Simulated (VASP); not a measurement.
Write the native input for VASP 6.6.1 that does the following.

```
Task                   : single point
Functional             : LDA
Potentials or basis    : VASP PAW LDA potentials, release 64 (Mg_sv, O)
Cutoff                 : 600 eV
k mesh                 : 14 × 14 × 14
Occupations            : fermi-dirac, width 0.05 eV
Spin                   : no spin polarisation
Dipole correction      : no
Further INCAR settings : ALGO = Normal; EDIFF = 1e-06; NBANDS = 15
```

The structure of MgO lies in POSCAR:

```
MgO
1.0
    2.0795922154      2.0795922154      0.0000000000
   -2.0795922154      2.0795922154      0.0000000000
    0.0000000000      2.0795922154      2.0795922154
Mg O
1 1
Direct
    0.0000000000      0.0000000000      0.0000000000
    0.5000000000      0.5000000000      0.0000000000
```

These files were run (other wordings do the same):

INCAR

```
SYSTEM = MgO
PREC = Accurate
ENCUT = 600
EDIFF = 1E-6
ISMEAR = -1
SIGMA = 0.05
LREAL = .False.
LASPH = .True.
NELM = 120
ALGO = Normal
ISIF = 2
LWAVE = .False.
LCHARG = .False.
GGA = CA
NBANDS = 15
GGA_COMPAT = .False.
```

KPOINTS

```
Automatic mesh
0
Gamma
  14 14 14
  0 0 0
```

Potentials or basis: VASP PAW LDA potentials, release 64 (Mg_sv, O).

Launch:

```sh
$ cat potpaw_LDA.64/Mg_sv/POTCAR potpaw_LDA.64/O/POTCAR > POTCAR
$ mpirun -np 1 vasp_std > vasp.out
```

It gave:

```
Pressure               : 0.4 GPa
Band gap on the k mesh : 5.06 eV, direct
```

Caveat: the cutoff is under 1.25 times the usual one of these potentials, so pressure, stress and relaxed cells hold a basis-set (Pulay) error.

Wall time 28 s on 1 thread of AMD EPYC 9R45 (Zen 5), on a shared host, peak memory 0.11 GiB.

Follow-up:

A setting needs another look in the VASP run above. ENCUT = 600 eV leaves little margin over the default cutoff (ENMAX) of the Mg_sv potential. An incomplete basis shows most in the stress, where it acts as a false pressure (Pulay stress), and so also in a relaxed cell. The usual choice for stresses is about 1.3 times the largest ENMAX.

The run was repeated with this line in the INCAR, and nothing else changed:

```
ENCUT = 650
```

|  | first run | second run |
| --- | --- | --- |
| pressure (GPa) | 0.39 | 0.00 |
| gap on the k mesh (eV) | 5.06 | 5.06 |

With the change the pressure falls by 0.39 GPa. As far as this setting goes, the second run's values are the better ones. The other settings and the input cell are as before, and weren't tested.

Both runs used VASP 6.6.1, the later one in a build with local bug fixes that don't change this comparison. The second took 23 s on one core of an Intel Xeon Platinum 8375C, on a shared host.
